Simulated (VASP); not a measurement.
Al2GaP3:

```
Al Ga P
1.0
     3.36445    0.00000    0.00000
     0.00000    3.36445    0.00000
     0.00000    0.00000   11.74484
Al Ga P
2 1 3
Direct
  0.00000 0.00000 0.02411
  0.50000 0.50000 0.49128
  0.50000 0.50000 0.15158
  0.00000 0.00000 0.65145
  0.00000 0.00000 0.32937
  0.50000 0.50000 0.85221
```

The cell was built by a generator and needn't be a form met in nature.

- Program: VASP 6.6.1
- Task: relaxation of cell and atoms
- Functional: PBE
- Potentials or basis: VASP PAW PBE potentials, release 64 (Al, Ga_d, P)
- Cutoff: 520 eV
- k mesh: 4 × 4 × 2
- Occupations: gaussian, width 0.15 eV
- Spin: no spin polarisation

At the start: pressure -13.3 GPa; volume 22.16 Å³/atom.

**Question.** Where does the relaxation end?

**Answer.** Over 17 steps the energy falls by 532.6 meV/atom and the volume is 16.34 Å³/atom (-26.2 %); space group P4mm (No. 99, to 0.05 Å).

Step by step:
| step | energy change (eV) | largest force (eV/Å) | pressure (GPa) | volume (Å³) |
| --- | --- | --- | --- | --- |
| 1 | 0.0000 | 1.3458 | -13.26 | 132.95 |
| 2 | -2.2545 | 2.2283 | -4.24 | 100.69 |
| 3 | -2.3918 | 2.3781 | 1.58 | 93.40 |
| 4 | -2.7741 | 1.4592 | 3.20 | 92.07 |
| 5 | -2.9328 | 0.9362 | 6.03 | 90.61 |
| 6 | -3.1366 | 0.4808 | 0.03 | 97.06 |
| 7 | -3.1387 | 0.4579 | -0.96 | 97.85 |
| 8 | -3.1385 | 0.4782 | -0.31 | 97.57 |
| 9 | -3.1650 | 0.2772 | -0.29 | 97.27 |
| 10 | -3.1710 | 0.2227 | -0.08 | 97.08 |
| 11 | -3.1779 | 0.1016 | 0.20 | 96.90 |
| 12 | -3.1847 | 0.1076 | 0.57 | 96.84 |
| 13 | -3.1861 | 0.0611 | 0.62 | 96.74 |
| 14 | -3.1919 | 0.0812 | -0.14 | 97.73 |
| 15 | -3.1922 | 0.0739 | 0.20 | 97.80 |
| 16 | -3.1926 | 0.0810 | -0.30 | 97.95 |
| 17 | -3.1958 | 0.0611 | 0.30 | 98.05 |

Final structure:
```
Al Ga P
1.0
     2.92098    0.00000    0.00000
     0.00000    2.92098    0.00000
     0.00000    0.00000   11.49172
Al Ga P
2 1 3
Direct
  0.00000 0.00000 0.98393
  0.50000 0.50000 0.50071
  0.50000 0.50000 0.17763
  0.00000 0.00000 0.63354
  0.00000 0.00000 0.34580
  0.50000 0.50000 0.85839
```

Caveat: the k mesh is coarse (spacing up to 0.47 Å⁻¹), so the values aren't converged; the volume moved by over 15 % at a fixed basis, so the end points are rough; the bands computed are all filled at some k points, so no gap is given.

Timing: the PBE cell relaxation behind this (6 atoms in its input) needed 2.3 min of wall time on one MPI rank of Intel Xeon Platinum 8488C (Sapphire Rapids). Command: `mpirun -np 1 vasp_std > vasp.out`. The host was shared, so the time is rough.

Refining the calculation:

There is a warning in the output of the VASP run above:

```
Your highest band is occupied at some k-points! Unless you are
performing a calculation for an insulator or semiconductor, without
unoccupied bands, you have included TOO FEW BANDS!! Please increase
the parameter NBANDS in file INCAR to ensure that the highest band
is unoccupied at all k-points. It is always recommended to include
a few unoccupied bands to accelerate the convergence of
molecular-dynamics runs (even for insulators or semiconductors),
since the presence of unoccupied bands improves wavefunction
prediction and helps to suppress 'band-crossings'.
```

With 21 bands the highest one wasn't always empty. A run without an empty band can't tell whether further states should be occupied, and if they should, its results are off.

So the calculation was run again with this line in the INCAR, all else as before:

```
NBANDS = 30
```

The warning no longer appears.

|  | first run | second run |
| --- | --- | --- |
| relaxed volume per atom (Å³) | 16.34 | 16.19 |
| relaxed length of the first cell vector (Å) | 2.921 | 2.919 |

The relaxed cell differs a little between the runs, which may also reflect where each relaxation stopped.

Both runs used VASP 6.6.1, the later one in a build with local bug fixes that don't change this comparison. The second took 173 s on one core of an Intel Xeon Platinum 8375C, on a shared host.
